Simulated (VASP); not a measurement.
Wanted: the native input for a VASP 6.6.1 run.

* Task: single point
* Functional: PBE
* Dispersion: D3(BJ)
* Potentials or basis: VASP PAW PBE potentials, release 64 (Mg_sv, F)
* Cutoff: 600 eV
* k mesh: 4 × 4 × 4
* Occupations: gaussian, width 0.1 eV
* Spin: no spin polarisation
* Dipole correction: no
* Further INCAR settings: ALGO = Normal; EDIFF = 1e-06; NBANDS = 60

The structure of MgF2 lies in POSCAR:

```
MgF2
1.0
    5.0123390000      0.0000000000      0.0000000000
    0.0000000000      5.0123390000      0.0000000000
    0.0000000000      0.0000000000      5.0123390000
Mg F
4 8
Direct
    0.0000000000      0.5000000000      0.5000000000
    0.5000000000      0.5000000000      0.0000000000
    0.5000000000      0.0000000000      0.5000000000
    0.0000000000      0.0000000000      0.0000000000
    0.3399270000      0.1600730000      0.8399270000
    0.1600730000      0.8399270000      0.3399270000
    0.8399270000      0.3399270000      0.1600730000
    0.6600730000      0.6600730000      0.6600730000
    0.3399270000      0.3399270000      0.3399270000
    0.1600730000      0.6600730000      0.8399270000
    0.8399270000      0.1600730000      0.6600730000
    0.6600730000      0.8399270000      0.1600730000
```

These files were run (other wordings do the same):

INCAR

```
SYSTEM = MgF2
PREC     = Accurate       ! precision mode
ENCUT    = 600            ! plane-wave cutoff, eV
EDIFF    = 1E-6           ! SCF threshold, eV
ISMEAR   = 0              ! smearing method
SIGMA    = 0.1            ! smearing width, eV
LREAL    = .False.        ! projectors in reciprocal space
LASPH    = .True.         ! aspherical terms in the spheres
NELM     = 120            ! most SCF steps
ALGO     = Normal         ! electronic algorithm
ISIF     = 2              ! what is computed and relaxed
LWAVE    = .False.        ! write WAVECAR
LCHARG   = .False.        ! write CHGCAR
GGA      = PE             ! functional
IVDW     = 12             ! dispersion correction
NBANDS   = 60             ! bands
GGA_COMPAT= .False.
```

KPOINTS

```
Automatic mesh
0
Gamma
  4 4 4
  0 0 0
```

Potentials or basis: VASP PAW PBE potentials, release 64 (Mg_sv, F).

Run with:

```console
$ cat potpaw_PBE.64/Mg_sv/POTCAR potpaw_PBE.64/F/POTCAR > POTCAR
$ mpirun -np 1 vasp_std > vasp.out
```

It gave:

```yaml
Pressure: -2.5 GPa
Band_gap_on_the_k_mesh: 6.72 eV
Dispersion_energy_per_atom: -0.153 eV
```

Caveat: the cutoff is under 1.25 times the usual one of these potentials, so pressure, stress and relaxed cells hold a basis-set (Pulay) error.

Wall time 48 s on 1 thread of Intel(R) Xeon(R) 6975P-C (Granite Rapids) (shared host), peak memory 0.27 GiB.

Follow-up:

There is a fault in the input of the VASP run above. ENCUT = 600 eV leaves little margin over the default cutoff (ENMAX) of the Mg_sv potential. An incomplete basis shows most in the stress, where it acts as a false pressure (Pulay stress), and so also in a relaxed cell. The usual choice for stresses is about 1.3 times the largest ENMAX.

So the calculation was run again with this line in the INCAR, and nothing else changed:

```
ENCUT = 650
```

|  | first run | second run |
| --- | --- | --- |
| pressure (GPa) | -2.48 | -2.78 |
| gap on the k mesh (eV) | 6.72 | 6.72 |

With the change the pressure falls by 0.30 GPa. As far as this setting goes, the second run's values are the better ones. The other settings and the input cell are as before, and weren't tested.

Both runs used VASP 6.6.1, the later one in a build with local bug fixes that don't change this comparison. The second took 64 s on one core of an Intel Xeon 6975P-C, on a shared host.
